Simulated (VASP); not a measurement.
# InGaP2: GW quasiparticle gap, part 4 of 4

Wanted: how far GW moves the Kohn-Sham levels of InGaP2. The cell has space group R3m, a computed entry that need not be the common form of this compound. The start is a computed cell from the Materials Project.

VASP 6.6.1, plane waves and PAW; the level of theory is named at each step.

So far, quasiparticle gap on the mesh (eV): step 5 (G0W0, PAW datasets [In_d_GW, Ga_d_GW, P_GW], pseudo set GW …) 1.13. Also gap on the k-mesh (eV): step 4 (empty bands, PAW datasets [In_d_GW, Ga_d_GW, P_GW], pseudo set GW light) 0.378; step 6 (another starting point) 0.373.

**8. G0W0, pseudo set GW sv**

This step: G0W0 on LDA with semicore data sets; plane waves and PAW (In_sv_GW, Ga_sv_GW, P_GW) (VASP 6.6.1).

G0W0 keeps orbitals and screening fixed and shifts each of the lowest NBANDSGW levels once.

The input, INCAR:

```
SYSTEM = InGaP2
PREC = Accurate
ENCUT = 430
ISMEAR = 0
SIGMA = 0.01
LREAL = .FALSE.
GGA = CA
NBANDS = 520
ALGO = EVGW0
NELMGW = 1
ENCUTGW = 180
NOMEGA = 48
PRECFOCK = Fast
NBANDSGW = 40
LWAVE = .FALSE.
LCHARG = .FALSE.
```

The input, POSCAR:

```
InGaP2
1.0
    2.0273717651      1.1705036343      6.6343427726
   -2.0273717651      1.1705036343      6.6343427726
    0.0000000000     -2.3410072687      6.6343427726
In Ga P
1 1 2
Direct
    0.5002564135      0.5002564135      0.5002564135
    0.0003747545      0.0003747545      0.0003747545
    0.1196629077      0.1196629077      0.1196629077
    0.6297049243      0.6297049243      0.6297049243
```

The input, KPOINTS:

```
Automatic mesh
0
Gamma
4 4 4
0 0 0
```

Potentials, in the order of the species: In_sv_GW, Ga_sv_GW and P_GW (LDA family, release 64).

Command:

```
mpirun -np 8 vasp_std
```

The program printed:

```text
[banner, memory and clock lines left out]
running    8 mpi-ranks, on    1 nodes
[...]
[... a notice as in an earlier step ...]

 [... a notice as in an earlier step ...]

 LDA part: xc-table for (Slater(with rela. corr.)+CA(PZ))
 , standard interpolation
 found WAVECAR, reading the header
 POSCAR, INCAR and KPOINTS ok, starting setup
[...]
reading WAVECAR
 the WAVECAR file was read successfully
 initial charge from wavefunction
 available memory per node:     81.06 GB, setting MAXMEM to     83004

 The Fermi energy was updated, please check that it is located mid-gap
 values below the HOMO (VB) or above the LUMO (CB) will cause erroneous energies
 E-fermi :   4.0836

 calculate exact exchange contribution
 the WAVEDER file was read successfully
 [... a notice as in an earlier step ...]

energies w=
    0.000    0.000    2.056    0.000    4.103    0.000    6.135    0.000
    8.146    0.000   10.128    0.000   12.080    0.000   13.998    0.000
[...]
total number of BLAS operations      55798.34 Gflops
NQ=   9    0.5000    0.2500    0.2500,
|.........|.........|.........|.........|.........|.........|.........|.........
 performed      29437000 updates of chi_q(r,r)
 total number of BLAS operations      63405.56 Gflops
NQ=  10   -0.2500    0.2500    0.2500,
|.........|.........|.........|.........|.........|.........|.........|.........
 performed      33036000 updates of chi_q(r,r)
 total number of BLAS operations      70983.21 Gflops
NQ=  11    0.5000    0.5000    0.2500,
|.........|.........|.........|.........|.........|.........|.........|.........
 performed      36635000 updates of chi_q(r,r)
 total number of BLAS operations      78739.15 Gflops
NQ=  12   -0.2500    0.5000    0.2500,
|.........|.........|.........|.........|.........|.........|.........|.........
 performed      40691000 updates of chi_q(r,r)
 total number of BLAS operations      87114.53 Gflops
NQ=  13    0.5000    0.5000    0.5000,
|.........|.........|.........|.........|.........|.........|.........|.........
 performed      42875000 updates of chi_q(r,r)
 total number of BLAS operations      92136.08 Gflops
 resolving degeneracies of screened two electron integrals

 calculate QP shifts <psi_nk| G(iteration)W_0 |psi_nk>: iteration 1
 entering main loop
```

Wall time 67 min (8 MPI ranks of AMD EPYC 7R43, shared host); peak memory 5.5 GiB; 8.9 h of CPU time.

Parts of OUTCAR (step 8):

```text
 QP shifts <psi_nk| G(iteration)W_0 |psi_nk>: iteration 1
 for sc-GW calculations column KS-energies equals QP-energies in previous step
 and V_xc(KS)=  KS-energies - (<T + V_ion + V_H > + <T+V_H+V_ion>^1  + <V_x>^1)
 k-point   1 :       0.0000    0.0000    0.0000
  band No.  KS-energies  QP-energies   sigma(KS)   V_xc(KS)     V^pw_x(r,r')   Z            occupation Imag(sigma)
    ...
     23       2.7352       1.9688     -13.3364     -12.3782     -14.3815       0.7998       2.0000       0.5174
     24       3.7005       3.1785     -13.4703     -12.8188     -13.8059       0.8012       2.0000       0.3224
     25       3.8972       3.2309     -13.8398     -13.0073     -14.5808       0.8003       2.0000       0.4162
     26       3.8972       3.2309     -13.8398     -13.0073     -14.5808       0.8003       2.0000       0.4162
     27       4.2699       4.8941     -11.7362     -12.5060      -8.5322       0.8108       0.0000      -0.4301
     28       5.3062       5.9962     -10.9954     -11.8395      -7.4057       0.8175       0.0000      -0.5293
     29       7.5925       8.4061     -10.1437     -11.1358      -6.2913       0.8201       0.0000      -0.6666
     30       7.5925       8.4061     -10.1437     -11.1358      -6.2913       0.8201       0.0000      -0.6666
    ...

[... 2 parts as in an earlier step ...]

[... 1 further part left out ...]
[key lines of the parts left out:]
E-fermi :   4.0836
```

This step gave:

- quasiparticle gap on the mesh: 1.663 eV
- smallest direct quasiparticle gap on the mesh: 1.663 eV
- gap of the starting orbitals on the mesh: 0.3727 eV

GW takes the gap from 0.373 to 1.663 eV. That is +536 meV against G0W0 on LDA with the lighter data sets. Spin-orbit coupling is left out. The value holds for 520 bands, ENCUTGW = 180 eV and this mesh, and isn't shown to be converged in them. VASP warns that the automatic setting of its frequency mesh failed and advises more k points, so the value is in doubt.

**9. Summary**

This step: GW series: G0W0 on LDA, G0W0 on LDA, semicore data sets; plane waves and PAW (VASP 6.6.1).

This step runs nothing: it gathers the runs above.

Cost is wall time times ranks on a shared host, with the step that makes the empty bands. GW runs:

| level | bands | ENCUTGW (eV) | NOMEGA | k mesh | starting gap (eV) | quasiparticle gap (eV) | direct gap (eV) | cost (core minutes) |
| --- | --- | --- | --- | --- | --- | --- | --- | --- |
| G0W0 on LDA | 520 | 180 | 48 | 4x4x4 | 0.378 | 1.127 | 1.127 | 381.7 |
| G0W0 on LDA, semicore data sets | 520 | 180 | 48 | 4x4x4 | 0.3727 | 1.663 | 1.663 | 544.2 |

**10. What came out**

| Property | Result |
| --- | --- |
| G0W0 on LDA (In_d_GW, Ga_d_GW and P_GW), 520 bands, ENCUTGW 180 eV, NOMEGA 48, mesh 4×4×4 | 0.378 → 1.127 eV |
| G0W0 on LDA (In_sv_GW, Ga_sv_GW and P_GW), 520 bands, ENCUTGW 180 eV, NOMEGA 48, mesh 4×4×4 | 0.373 → 1.663 eV |

In words: G0W0 gives a quasiparticle gap of 1.127 eV on the mesh, 0.75 eV over the LDA gap on the same mesh. On mesh and path the starting valence top lies at Γ and the conduction bottom at Γ, so the starting gap is direct. Both points lie on the GW mesh. One-shot gaps: 1.127 eV from LDA and 1.663 eV from LDA with semicore data sets. The starting gaps span 0.01 eV and the one-shot gaps 0.54 eV. Bands, response cutoff and mesh weren't tested for convergence. The orbitals give an independent-particle dielectric component as large as 72 on this mesh, where the few k points at the small direct gap weigh too much; the screening isn't converged. The exchange of the semicore shells in In_sv_GW and Ga_sv_GW enters in full, while their correlation needs a response cutoff well above 180 eV, so that run isn't converged and its gap can overshoot. Spin-orbit coupling is left out; with In and Ga in the cell it can split or shift band edges, by an amount that depends on which atoms form them and isn't tested here. The given cell is kept, although it stands at -4.4 GPa at LDA and ENCUT = 430 eV, which holds the mismatch of the given cell with this functional, any error of the entry itself and any basis-set error; the relaxation of the atoms, at LDA and ENCUT = 400 eV, gave -4.3 GPa. VASP warned that the automatic setting of its frequency mesh failed, and advised more k points, in all GW runs. Those values are in doubt. Not tabulated here, as repeats of values shown or as unfit to read for their mesh, reference level or band range: gaps (empty bands, relaxation); eps2 curves (empty bands); eps1 curves and static values (empty bands).

**A fault in the set-up: too few frequencies**

The log of the run of step 8 holds a warning that should have been acted on:

```text
 -----------------------------------------------------------------------------
|                                                                             |
|           W    W    AA    RRRRR   N    N  II  N    N   GGGG   !!!           |
|           W    W   A  A   R    R  NN   N  II  NN   N  G    G  !!!           |
|           W    W  A    A  R    R  N N  N  II  N N  N  G       !!!           |
|           W WW W  AAAAAA  RRRRR   N  N N  II  N  N N  G  GGG   !            |
|           WW  WW  A    A  R   R   N   NN  II  N   NN  G    G                |
|           W    W  A    A  R    R  N    N  II  N    N   GGGG   !!!           |
|                                                                             |
|     Automatic setting of frequency mesh for GW failed. Frequency mesh       |
|     properly not suitable for determining QP energies. Consider             |
|     increasing number of kpoints.                                           |
|                                                                             |
 -----------------------------------------------------------------------------
```

The input set NOMEGA = 48 and nothing else about the grid, which reaches 338 eV with a spacing of 1.98 eV near 10 eV. Its first step, 2.06 eV, is too large beside a starting gap of 0.37 eV. The warning suggests more k points, but the grid itself can be refined on the same mesh. Unless CSHIFT is set, fewer frequencies also mean a wider broadening of the response, and a wide broadening shifts the quasiparticle levels.

The cure is more frequencies, with the end of the grid's dense part (OMEGAMAX) set by hand. CSHIFT is fixed as well, or the broadening would change with every grid. After a fresh ground state and empty bands, the GW step runs with these changes:

```diff
-NOMEGA = 48
+NOMEGA = 384
+MAXMEM = 1400
+OMEGAMAX = 30
+CSHIFT = 0.2
```

MAXMEM only caps each rank's memory. Started by `mpirun -np 26 vasp_std`, it gives these band edges in OUTCAR:

```text
 k-point   1 :       0.0000    0.0000    0.0000
  band No.  KS-energies  QP-energies   sigma(KS)   V_xc(KS)     V^pw_x(r,r')   Z            occupation Imag(sigma)
    ...
     26       3.8972       3.4957     -13.5550     -13.0073     -14.5808       0.7329       2.0000       0.0338
     27       4.2699       4.5480     -12.1362     -12.5060      -8.5322       0.7520       0.0000      -0.0433
```

One finer run alone wouldn't show convergence, so it is part of a series:

| run | NOMEGA | OMEGAMAX (eV) | CSHIFT (eV) | spacing near 10 eV (eV) | grid warning | gap (eV) | wall time |
| --- | --- | --- | --- | --- | --- | --- | --- |
| first run | 48 | default | default | 1.98 | yes | 1.663 | 67 min |
| the same again | 48 | default | default | 1.98 | yes | 1.663 | 20 min |
| test | 192 | 30 | 0.4 | 0.13 | no | 1.094 | 22 min |
| test | 192 | 30 | 0.2 | 0.13 | no | 1.055 | 22 min |
| rerun | 384 | 30 | 0.2 | 0.15 | no | 1.052 | 29 min |
| test | 384 | 30 | 0.1 | 0.15 | no | 1.034 | 28 min |

Doubling the grid from 192 to 384 points moves the gap by 3 meV, and the warning is gone. By the logs the larger grid is no finer near 10 eV, so it doesn't test the spacing there. Halving the broadening from 0.4 to 0.2 eV moves it by 38 meV, and halving it again by 18 meV. Apart from that spacing, the rerun is converged in the frequency integration to about 0.04 eV. Differences are taken before rounding. The first run was on 8 MPI ranks of AMD EPYC 7R43 (Zen 3), shared host. The new runs used another build of VASP 6.6.1, on 26 MPI ranks of AMD EPYC (Zen 3) in a virtual machine, shared host.

Both GW runs, repeated in this way:

| run | first gap (eV) | rerun (eV) | change (eV) | NOMEGA | last doubling (eV) | wall time, on various hosts |
| --- | --- | --- | --- | --- | --- | --- |
| G0W0 on LDA, In_d_GW + Ga_d_GW + P_GW | 1.127 | 1.103 | -0.024 | 48 → 384 | -0.002 | 46 min (8 ranks) → 23 min (26 ranks) |
| G0W0 on LDA, In_sv_GW + Ga_sv_GW + P_GW (step 8) | 1.663 | 1.052 | -0.611 | 48 → 384 | -0.003 | 67 min (8 ranks) → 29 min (26 ranks) |

The coarse grids put every gap too high, by 0.02 to 0.61 eV. The reruns' values replace them. The error isn't the same in every run: differences between these gaps change by up to 0.59 eV, so comparisons between the runs should be read from the reruns too. Any other number above that rests on the quasiparticle levels is still that of the coarse grid. The reruns keep the bands, response cutoff and k mesh of the first, so they say nothing about convergence in those.

[Lines on the potential files, build, host, timing and source positions are cut from VASP's logs without a mark.]

[Logs are printed without paths, hosts, clocks, repeated set-up lines and the standing remarks that a program may print on its own settings, such as how far it seeks lower states.]

[Hosts, paths, dates, database ids (printed as entryN), source tags and the programs' standing remarks are cut or masked in the printed files.]

[Pressures printed for these runs are not shown converged in the cutoff: they can be off by several GPa and have the wrong sign.]

[In band tables of VASP the shares of atoms and orbitals are scaled to a sum of 1 inside the atoms' spheres.]
